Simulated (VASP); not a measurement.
# W4O: core-level shifts, part 4 of 4

Aim: how the core levels of W4O differ from atom to atom, with and without the screening of the hole.

VASP 6.6.1, plane waves and PAW; the level of theory is named at each step.

Still holding for the runs below: This run has no spin polarisation, although W can carry a moment.

So far. Step 2 (Relaxation): The forces on the free atoms are under 0.05 eV/Å, while the fixed ones keep up to 1.1 eV/Å.

**4. Core hole, atom W5**

This step: final-state core hole with the electron kept at the Fermi level, PBEsol, no spin polarisation; plane waves and PAW (W, O, W) (VASP 6.6.1).

System of this step: W4O. The cell holds 20 atoms: 16 W and 4 O. Cell: a = 6.340 Å, b = 5.491 Å, c = 23.675 Å, α = 90.0°, β = 90.0°, γ = 54.7°. It derives from W. Adsorbate: added O, site ontop, coverage in monolayers 1.0, cell 2x2, faces one. Vacuum lies along c.

A core electron of W5 (4f) is moved to the Fermi level; this atom comes first in POSCAR as a species of its own.

INCAR reads:

```
SYSTEM = W4O
PREC = Normal
ENCUT = 400
EDIFF = 1E-05
NELM = 120
ISMEAR = 0
SIGMA = 0.1
LREAL = Auto
ALGO = Fast
GGA = PS
NBANDS = 80
LWAVE = .FALSE.
LCHARG = .FALSE.
KPAR = 2
NCORE = 4
ICORELEVEL = 2
CLNT = 1
CLN = 4
CLL = 3
CLZ = 1
ISIF = 0
```

POSCAR reads:

```
W4O
1.0
    6.3400000000      0.0000000000      0.0000000000
    3.1700000000      4.4830569927      0.0000000000
    0.0000000000      0.0000000000     23.6745854891
W O W
1 4 15
Direct
    0.0000258554      0.0002144580      0.6020862215
    0.0016247969      0.0002061742      0.6744399631
    0.5016521198      0.4996595094      0.6744393656
    0.0014401513      0.5002590884      0.6744458161
    0.5018025476      0.9997414209      0.6744412928
    0.5008116108      0.9998299673      0.6020857231
    0.9999406487      0.5002602099      0.6020943432
    0.5007382678      0.4998125343      0.6020839275
    0.7499642578      0.4999772884      0.5031441997
    0.2499563781      0.4999739954      0.5032671446
    0.7500128465      0.9999830614      0.5031341417
    0.2499902008      0.9999857928      0.5032699409
    0.0000000000      0.0000000000      0.4114762010
    0.5000000000      0.0000000000      0.4114762010
    0.0000000000      0.5000000000      0.4114762010
    0.5000000000      0.5000000000      0.4114762010
    0.7500000000      0.5000000000      0.3167954090
    0.2500000000      0.5000000000      0.3167954090
    0.7500000000      0.0000000000      0.3167954090
    0.2500000000      0.0000000000      0.3167954090
```

KPOINTS reads:

```
Automatic mesh
0
Gamma
4 5 1
0 0 0
```

The projector-augmented-wave data sets are W, O and W (PBE family, release 64).

On the command line:

```bash
> mpirun -np 8 vasp_std
```

Log:

```text
[banner, memory and clock lines left out]
running    8 mpi-ranks, on    1 nodes
 distrk:  each k-point on    4 cores,    2 groups
 distr:  one band on    4 cores,    1 groups

 POSCAR found type information on POSCAR W O W
 POSCAR found :  3 types and      20 ions
 [... a notice as in an earlier step ...]

 LDA part: xc-table for (Slater+PW92), standard interpolation
 [... a notice as in an earlier step ...]

 POSCAR, INCAR and KPOINTS ok, starting setup
 FFT: planning ... GRIDC
 FFT: planning ... GRID_SOFT
 FFT: planning ... GRID
 WAVECAR not read
 entering main loop
       N       E                     dE             d eps       ncg     rms          rms(c)
DAV:   1     0.623210832122E+03    0.62321E+03   -0.42755E+04  1768   0.101E+03
DAV:   2    -0.195892026578E+03   -0.81910E+03   -0.77943E+03  2416   0.276E+02
DAV:   3    -0.291043955432E+03   -0.95152E+02   -0.91402E+02  2160   0.928E+01
[... 5 lines left out ...]
RMM:   9    -0.295093595472E+03    0.49527E+02   -0.35646E+01  1987   0.192E+01    0.280E+01
RMM:  10    -0.279884892323E+03    0.15209E+02   -0.21095E+01  2211   0.128E+01    0.177E+01
RMM:  11    -0.273107502663E+03    0.67774E+01   -0.13757E+01  2313   0.832E+00    0.114E+01
RMM:  12    -0.270990964480E+03    0.21165E+01   -0.61452E+00  2678   0.483E+00    0.891E+00
RMM:  13    -0.270456254794E+03    0.53471E+00   -0.11723E+00  2774   0.203E+00    0.723E+00
RMM:  14    -0.270058997776E+03    0.39726E+00   -0.13526E+00  2405   0.288E+00    0.571E+00
RMM:  15    -0.269279705616E+03    0.77929E+00   -0.44187E+00  3073   0.406E+00    0.216E+00
RMM:  16    -0.269221556862E+03    0.58149E-01   -0.23940E-01  2475   0.117E+00    0.103E+00
RMM:  17    -0.269233961588E+03   -0.12405E-01   -0.87129E-02  2729   0.605E-01    0.934E-01
RMM:  18    -0.269220005121E+03    0.13956E-01   -0.52246E-02  2192   0.555E-01    0.400E-01
RMM:  19    -0.269220969407E+03   -0.96429E-03   -0.10324E-02  2247   0.348E-01    0.414E-01
RMM:  20    -0.269218761074E+03    0.22083E-02   -0.85011E-03  2632   0.204E-01    0.177E-01
RMM:  21    -0.269219022646E+03   -0.26157E-03   -0.36981E-03  2785   0.115E-01    0.748E-02
RMM:  22    -0.269219680139E+03   -0.65749E-03   -0.69248E-04  2649   0.568E-02    0.626E-02
RMM:  23    -0.269219808795E+03   -0.12866E-03   -0.43458E-04  2420   0.479E-02    0.325E-02
RMM:  24    -0.269220224019E+03   -0.41522E-03   -0.15370E-04  2300   0.306E-02    0.203E-02
RMM:  25    -0.269220539193E+03   -0.31517E-03   -0.13524E-04  2208   0.271E-02    0.403E-02
RMM:  26    -0.269220773728E+03   -0.23454E-03   -0.49405E-05  1738   0.181E-02    0.315E-02
RMM:  27    -0.269220994861E+03   -0.22113E-03   -0.79508E-05  1950   0.182E-02    0.132E-02
RMM:  28    -0.269221064370E+03   -0.69509E-04   -0.21821E-05  1343   0.111E-02    0.866E-03
RMM:  29    -0.269221122656E+03   -0.58287E-04   -0.74841E-06  1205   0.756E-03    0.535E-03
RMM:  30    -0.269221152583E+03   -0.29926E-04   -0.34784E-06  1129   0.503E-03    0.365E-03
RMM:  31    -0.269221163724E+03   -0.11141E-04   -0.22369E-06  1083   0.404E-03    0.231E-03
RMM:  32    -0.269221176493E+03   -0.12769E-04   -0.14706E-06   985   0.350E-03    0.116E-03
RMM:  33    -0.269221188497E+03   -0.12004E-04   -0.13192E-06   969   0.335E-03    0.204E-03
RMM:  34    -0.269221188914E+03   -0.41691E-06   -0.28686E-07   597   0.239E-03
   1 F= -.26922119E+03 E0= -.26919089E+03  d E =-.605972E-01
```

Elapsed: 87 s, on 8 MPI ranks of AMD EPYC 7R43, shared host; peak memory 1.7 GiB; 11 min of CPU time.

OUTCAR, selected parts (step 4):

```text
The static configuration has the point symmetry C_1 .

 Found     11 irreducible k-points:

   NELECT =     121.0000    total number of electrons

 the core state eigenenergies are
   1-  1s -69493.6998  2s -12014.7664  2p -10508.3142  3s  -2786.9494  3p  -2341.0018
       3d  -1829.1993  4s   -587.7623  4p   -440.4967  4d   -254.2460  4f    -46.8420
       5s    -81.2308  5p    -43.5115
   2-  1s   -508.2456
   3-  1s   -507.3780
   4-  1s   -507.3898
   5-  1s   -507.3288
   6-  1s -69463.2851  2s -11984.1251  2p -10477.7131  3s  -2756.8861  3p  -2310.9981
       3d  -1798.9529  4s   -565.4278  4p   -419.2182  4d   -234.1037  4f    -29.0173
       5s    -74.7831  5p    -39.0435
   7-  1s -69463.5608  2s -11984.3974  2p -10477.9861  3s  -2757.1454  3p  -2311.2573
       3d  -1799.2141  4s   -565.6671  4p   -419.4555  4d   -234.3386  4f    -29.2441
       5s    -74.9708  5p    -39.2075
   8-  1s -69463.5566  2s -11984.3932  2p -10477.9819  3s  -2757.1409  3p  -2311.2529
       3d  -1799.2097  4s   -565.6623  4p   -419.4507  4d   -234.3338  4f    -29.2391
       5s    -74.9650  5p    -39.2013
   9-  1s -69463.1639  2s -11983.9676  2p -10477.5588  3s  -2756.6967  3p  -2310.8087
       3d  -1798.7666  4s   -565.1892  4p   -418.9743  4d   -233.8529  4f    -28.7456
       5s    -74.4157  5p    -38.6208
  10-  1s -69463.1687  2s -11983.9721  2p -10477.5633  3s  -2756.7007  3p  -2310.8127
       3d  -1798.7707  4s   -565.1926  4p   -418.9776  4d   -233.8561  4f    -28.7485
       5s    -74.4173  5p    -38.6217
  11-  1s -69463.2254  2s -11984.0291  2p -10477.6205  3s  -2756.7544  3p  -2310.8664
       3d  -1798.8249  4s   -565.2413  4p   -419.0258  4d   -233.9037  4f    -28.7941
       5s    -74.4527  5p    -38.6502
  12-  1s -69463.2322  2s -11984.0357  2p -10477.6271  3s  -2756.7604  3p  -2310.8724
       3d  -1798.8310  4s   -565.2464  4p   -419.0309  4d   -233.9087  4f    -28.7987
       5s    -74.4557  5p    -38.6523
  13-  1s -69463.4624  2s -11984.2726  2p -10477.8636  3s  -2756.9970  3p  -2311.1090
       3d  -1799.0680  4s   -565.4825  4p   -419.2669  4d   -234.1450  4f    -29.0351
       5s    -74.6915  5p    -38.8872
  14-  1s -69463.4706  2s -11984.2809  2p -10477.8719  3s  -2757.0055  3p  -2311.1175
       3d  -1799.0766  4s   -565.4915  4p   -419.2760  4d   -234.1541  4f    -29.0444
       5s    -74.7016  5p    -38.8977
  15-  1s -69463.4643  2s -11984.2743  2p -10477.8653  3s  -2756.9989  3p  -2311.1109
       3d  -1799.0699  4s   -565.4846  4p   -419.2691  4d   -234.1472  4f    -29.0374
       5s    -74.6944  5p    -38.8907
  16-  1s -69463.4601  2s -11984.2702  2p -10477.8612  3s  -2756.9949  3p  -2311.1069
       3d  -1799.0659  4s   -565.4809  4p   -419.2654  4d   -234.1435  4f    -29.0338
[...]
3d  -1799.1539  4s   -565.5138  4p   -419.2926  4d   -234.1634  4f    -29.0310
       5s    -74.5843  5p    -38.7226

 E-fermi :  -0.6402

 k-point     1 :       0.0000    0.0000    0.0000
  band No.  band energies     occupation
    ...
     53      -1.3112      2.00000
     54      -1.2229      2.00000
     55      -1.1693      2.00000
     56      -1.0667      2.00000
     57      -1.0198      2.00000
     58      -0.0585      0.00000
     59       0.0691      0.00000
     60       0.3593      0.00000
     61       0.4619      0.00000
     62       0.4718      0.00000
    ...

 k-point     2 :       0.2500   -0.0000    0.0000
  band No.  band energies     occupation
    ...
     55      -1.5607      2.00000
     56      -1.2376      2.00000
     57      -1.1037      2.00000
     58      -0.8625      1.99833
     59      -0.8073      1.98185
     60      -0.4844      0.02757
     61      -0.3947      0.00052
     62      -0.2631      0.00000
     63       0.0081      0.00000
     64       0.3260      0.00000
    ...

 POSITION                                       TOTAL-FORCE (eV/Angst)
 -----------------------------------------------------------------------------------
      0.00084      0.00096     14.25414         0.012850      0.001809      0.543144
      0.01095      0.00092     15.96709        -0.008845     -0.005292     -1.236109
      4.76440      2.24000     15.96707        -0.007221      0.008722      0.124756
      1.59495      2.24269     15.96723         0.005146     -0.008538      0.118926
      6.35061      4.48190     15.96712        -0.012134      0.004521      0.119209
      6.34461      4.48229     14.25413        -0.011586      0.006480     -0.074108
      7.92545      2.24270     14.25433         0.010595     -0.010317     -0.100075
      4.75909      2.24069     14.25409         0.000785      0.001968     -0.103706
      6.33970      2.24143     11.91173        -0.006333      0.074592      0.130254
      3.16964      2.24141     11.91464         0.016873     -0.069043      0.120683
      7.92503      4.48298     11.91149         0.262482     -0.012621      0.264656
      4.75489      4.48299     11.91471        -0.260040      0.009856      0.251019
      0.00000      0.00000      9.74153         0.006628     -0.006908     -0.993190
      3.17000      0.00000      9.74153        -0.003681      0.006696     -1.170616
      1.58500      2.24153      9.74153         0.002007     -0.007742     -1.015813
      4.75500      2.24153      9.74153        -0.004732      0.006400     -1.020079
      6.34000      2.24153      7.50000        -0.005220      0.007820      0.973859
      3.17000      2.24153      7.50000         0.004565     -0.008022      0.972229
      4.75500      0.00000      7.50000        -0.037940      0.010722      1.048789
      1.58500      0.00000      7.50000         0.035800     -0.011101      1.046174
 -----------------------------------------------------------------------------------
    total drift:                                0.004437      0.000715      0.161307

  FREE ENERGIE OF THE ION-ELECTRON SYSTEM (eV)
  ---------------------------------------------------
  free  energy   TOTEN  =      -269.2211889139 eV

  energy  without entropy=     -269.1605916850  energy(sigma->0) =     -269.19089030

[... 7 parts as in an earlier step ...]

[... 5 further parts left out ...]
```

The data sets W and W keep the semicore shell frozen, which is cheaper and a little less accurate.

Numbers from this step:

```
free energy (TOTEN)     : -269.2212 eV
energy at zero smearing : -269.1909 eV
Fermi energy            : -0.6402 eV
```

This is the reference for holes on W.

**5. Core hole, atom W6**

The same hole on the next atom.

INCAR is that of step 4.

POSCAR: that of step 4 with these lines changed.

```diff
@@ -8,3 +8,3 @@
 Direct
-    0.0000258554      0.0002144580      0.6020862215
+    0.5008116108      0.9998299673      0.6020857231
     0.0016247969      0.0002061742      0.6744399631
@@ -13,3 +13,3 @@
     0.5018025476      0.9997414209      0.6744412928
-    0.5008116108      0.9998299673      0.6020857231
+    0.0000258554      0.0002144580      0.6020862215
     0.9999406487      0.5002602099      0.6020943432
```

KPOINTS is that of step 4.

On the command line:

```bash
> mpirun -np 8 vasp_std
```

Log:

```text
[... set-up lines as in an earlier step ...]
 entering main loop
       N       E                     dE             d eps       ncg     rms          rms(c)
DAV:   1     0.624683981867E+03    0.62468E+03   -0.42734E+04  1760   0.101E+03
DAV:   2    -0.196398137833E+03   -0.82108E+03   -0.78338E+03  2456   0.276E+02
DAV:   3    -0.290943696024E+03   -0.94546E+02   -0.91084E+02  2112   0.928E+01
DAV:   4    -0.296795897628E+03   -0.58522E+01   -0.57590E+01  2736   0.200E+01
[...]
RMM:  31    -0.269221094453E+03   -0.10888E-04   -0.17229E-06   979   0.355E-03    0.535E-03
RMM:  32    -0.269221110257E+03   -0.15805E-04   -0.53492E-06  1157   0.585E-03    0.351E-03
RMM:  33    -0.269221117027E+03   -0.67700E-05   -0.24612E-06  1046   0.445E-03
   1 F= -.26922112E+03 E0= -.26919082E+03  d E =-.606019E-01
```

Wall time 1.7 min (8 MPI ranks); peak memory 1.7 GiB.

OUTCAR, selected parts (step 5):

```text
 POSITION                                       TOTAL-FORCE (eV/Angst)
 -----------------------------------------------------------------------------------
      6.34461      4.48229     14.25413         0.012371     -0.003655      0.544457
      0.01095      0.00092     15.96709         0.002526     -0.005369      0.120482
      4.76440      2.24000     15.96707        -0.006142      0.004477      0.117413
      1.59495      2.24269     15.96723         0.005966     -0.004200      0.127019
      6.35061      4.48190     15.96712        -0.017933      0.005739     -1.236462
      0.00084      0.00096     14.25414         0.005835     -0.007413     -0.075598
      7.92545      2.24270     14.25433        -0.002929     -0.001215     -0.106805
      4.75909      2.24069     14.25409        -0.014695      0.009544     -0.096845
      6.33970      2.24143     11.91173         0.016341     -0.072658      0.130278
      3.16964      2.24141     11.91464        -0.002976      0.072856      0.120580
      7.92503      4.48298     11.91149        -0.262170      0.013306      0.268633
      4.75489      4.48299     11.91471         0.265602     -0.009541      0.246780
      0.00000      0.00000      9.74153         0.004871     -0.007623     -1.171128
      3.17000      0.00000      9.74153        -0.005227      0.005984     -0.992949
[...]
-----------------------------------------------------------------------------------
    total drift:                                0.003764      0.001584      0.164157

  FREE ENERGIE OF THE ION-ELECTRON SYSTEM (eV)
  ---------------------------------------------------
  free  energy   TOTEN  =      -269.2211170273 eV

  energy  without entropy=     -269.1605151267  energy(sigma->0) =     -269.19081608

[... 2 parts as in an earlier step ...]

[... 1 further part left out ...]
[key lines of the parts left out:]
E-fermi :  -0.6404
```

Against the hole on W5 the energy differs by +0.00 eV.

**6. Core hole, atom W13**

The same hole on the next atom.

INCAR is that of step 5.

POSCAR: that of step 5 with these lines changed.

```diff
@@ -8,3 +8,3 @@
 Direct
-    0.5008116108      0.9998299673      0.6020857231
+    0.0000000000      0.0000000000      0.4114762010
     0.0016247969      0.0002061742      0.6744399631
@@ -14,2 +14,3 @@
     0.0000258554      0.0002144580      0.6020862215
+    0.5008116108      0.9998299673      0.6020857231
     0.9999406487      0.5002602099      0.6020943432
@@ -20,3 +21,2 @@
     0.2499902008      0.9999857928      0.5032699409
-    0.0000000000      0.0000000000      0.4114762010
     0.5000000000      0.0000000000      0.4114762010
```

KPOINTS is that of step 5.

On the command line:

```bash
> mpirun -np 8 vasp_std
```

Log:

```text
[... set-up lines as in an earlier step ...]
 entering main loop
       N       E                     dE             d eps       ncg     rms          rms(c)
DAV:   1     0.622575713852E+03    0.62258E+03   -0.42751E+04  1768   0.101E+03
DAV:   2    -0.199352772269E+03   -0.82193E+03   -0.78347E+03  2424   0.276E+02
DAV:   3    -0.293510105184E+03   -0.94157E+02   -0.91073E+02  2056   0.931E+01
DAV:   4    -0.299713671201E+03   -0.62036E+01   -0.61133E+01  2816   0.201E+01
[...]
RMM:  29    -0.269309686146E+03   -0.14521E-04   -0.20534E-06   978   0.382E-03    0.535E-03
RMM:  30    -0.269309699659E+03   -0.13513E-04   -0.11153E-06   982   0.352E-03    0.308E-03
RMM:  31    -0.269309709288E+03   -0.96295E-05   -0.10890E-06   882   0.315E-03
   1 F= -.26930971E+03 E0= -.26927348E+03  d E =-.724552E-01
```

It took 82 s on 8 MPI ranks; peak memory 1.6 GiB.

From OUTCAR (step 6):

```text
 POSITION                                       TOTAL-FORCE (eV/Angst)
 -----------------------------------------------------------------------------------
      0.00000      0.00000      9.74153         0.005062     -0.009595     -0.798076
      0.01095      0.00092     15.96709         0.005297     -0.005967      0.030725
      4.76440      2.24000     15.96707        -0.005235      0.006831      0.034449
      1.59495      2.24269     15.96723         0.006951     -0.006965      0.038729
      6.35061      4.48190     15.96712        -0.010169      0.005038      0.016482
      0.00084      0.00096     14.25414         0.001214     -0.008443     -0.003163
      6.34461      4.48229     14.25413        -0.012724      0.009039      0.078547
      7.92545      2.24270     14.25433         0.005820     -0.010372     -0.041650
      4.75909      2.24069     14.25409        -0.007410      0.009000     -0.018560
      6.33970      2.24143     11.91173         0.000782     -0.017015     -0.231244
      3.16964      2.24141     11.91464         0.011809      0.018927     -0.240636
      7.92503      4.48298     11.91149         0.162451     -0.012110     -0.237622
      4.75489      4.48299     11.91471        -0.153863      0.012803     -0.247177
      3.17000      0.00000      9.74153        -0.002803      0.007123     -1.120571
[...]
-----------------------------------------------------------------------------------
    total drift:                                0.004418      0.001100      0.176177

  FREE ENERGIE OF THE ION-ELECTRON SYSTEM (eV)
  ---------------------------------------------------
  free  energy   TOTEN  =      -269.3097092881 eV

  energy  without entropy=     -269.2372541080  energy(sigma->0) =     -269.27348170

[... 2 parts as in an earlier step ...]

[... 1 further part left out ...]
[key lines of the parts left out:]
E-fermi :  -0.6938
```

Against the hole on W5 the energy differs by -0.08 eV.

**7. Summary**

This step: core-level shifts, PBEsol; plane waves and PAW (VASP 6.6.1).

No new run; the numbers come from the runs before.

A positive shift is a higher binding energy. Cost is wall time times ranks on a shared host. Core-level shifts:

| atom | region | shell | Kohn-Sham level below the Fermi level (eV) | initial-state shift (eV) | final-state shift (eV) | shifts are from | cost (core minutes) |
| --- | --- | --- | --- | --- | --- | --- | --- |
| W5 | layer 1 | 4f | 28.35 | 0 | 0 | W5 | 11.6 |
| W6 | layer 1 | 4f | 28.35 | 1.00e-4 | 7.42e-5 | W5 | 13.47 |
| W13 | layer 3 | 4f | 28.4 | 0.0403 | -0.08259 | W5 | 10.93 |

**8. Summary of results**

| Item | Value |
| --- | --- |
| W13 4f (layer 3), from W5 | initial state +0.04 eV, final state -0.08 eV |

Against W5, W13 is shifted by +0.04 eV in the initial state and by -0.08 eV with the hole, a change of sign (energies extrapolated to zero smearing). W6 has the level of the reference atom in both states, as equivalent sites do. Only these atoms were given a hole, so other sites aren't ranked. The difference of the two pictures holds the screening of the hole, but also the cell's limits: holes repeat 5.5 Å apart, and the electron from the core stays in the cell. Cell size, mesh and smearing weren't varied between the hole runs, and no dipole correction was applied to the slab. The other core electrons are frozen, spin-orbit splitting and multiplets are absent, and only shifts between atoms of one element are meaningful. Not tabulated here, as repeats of values shown or as unfit to read for their mesh, reference level or band range: core levels (core hole).

**Rerun: LASPH was left off**

The input of the core-hole run in step 5 doesn't set LASPH, which is off by default. Inside the PAW spheres, exchange and correlation then miss part of what the density's non-spherical shape contributes. That usually matters most for d and f shells, such as those of W, and VASP doesn't warn of it.

The rerun turns LASPH on. Its thresholds are tighter too, and the first input is also run with tightened thresholds, to tell their effect from the setting's. Changes to INCAR:

```diff
-EDIFF = 1E-05
+EDIFF = 1E-08
-NELM = 120
+NELM = 300
+LASPH = .TRUE.
```

Started by `mpirun -np 8 vasp_std`, it ends with:

```text
RMM:  42    -0.269294191360E+03   -0.23701E-07   -0.16397E-09   983   0.109E-04    0.602E-05
RMM:  43    -0.269294191373E+03   -0.13344E-07   -0.15779E-09   988   0.107E-04    0.845E-05
RMM:  44    -0.269294191374E+03   -0.11369E-08   -0.30149E-10   633   0.745E-05
   1 F= -.26929419E+03 E0= -.26926395E+03  d E =-.604770E-01
```

The runs side by side:

| run | LASPH | largest force (eV/Å) | wall time |
| --- | --- | --- | --- |
| first run | off | 1.237 | 1.7 min |
| tighter thresholds | off | 1.237 | 3.1 min |
| rerun | on | 1.259 | 3.3 min |

The first run was on 8 MPI ranks of AMD EPYC 7R43 (Zen 3), shared host. The new runs used another build of VASP 6.6.1, on 8 MPI ranks of AMD EPYC (Zen 4) in a virtual machine, shared host.

Other runs of this study shared this setting, and were rerun too:

| run | quantity | first | rerun | wall time, on various hosts |
| --- | --- | --- | --- | --- |
| final-state core hole with the electron kept at the Fermi level, PBEsol core-hole run (step 4), with tighter thresholds too in the rerun | largest force (eV/Å) | 1.236 | 1.258 | 87 s (8 ranks) → 2.3 min (8 ranks) |

Single force components change by up to 0.043 eV/Å. The new values replace the first ones. The other numbers above are still those of the first settings.

[Lines on the potential files, build, host, timing and source positions are cut from VASP's logs without a mark.]

[Logs are printed without paths, hosts, clocks, repeated set-up lines and the standing remarks that a program may print on its own settings, such as how far it seeks lower states.]

[Hosts, paths, dates, database ids (printed as entryN), source tags and the programs' standing remarks are cut or masked in the printed files.]
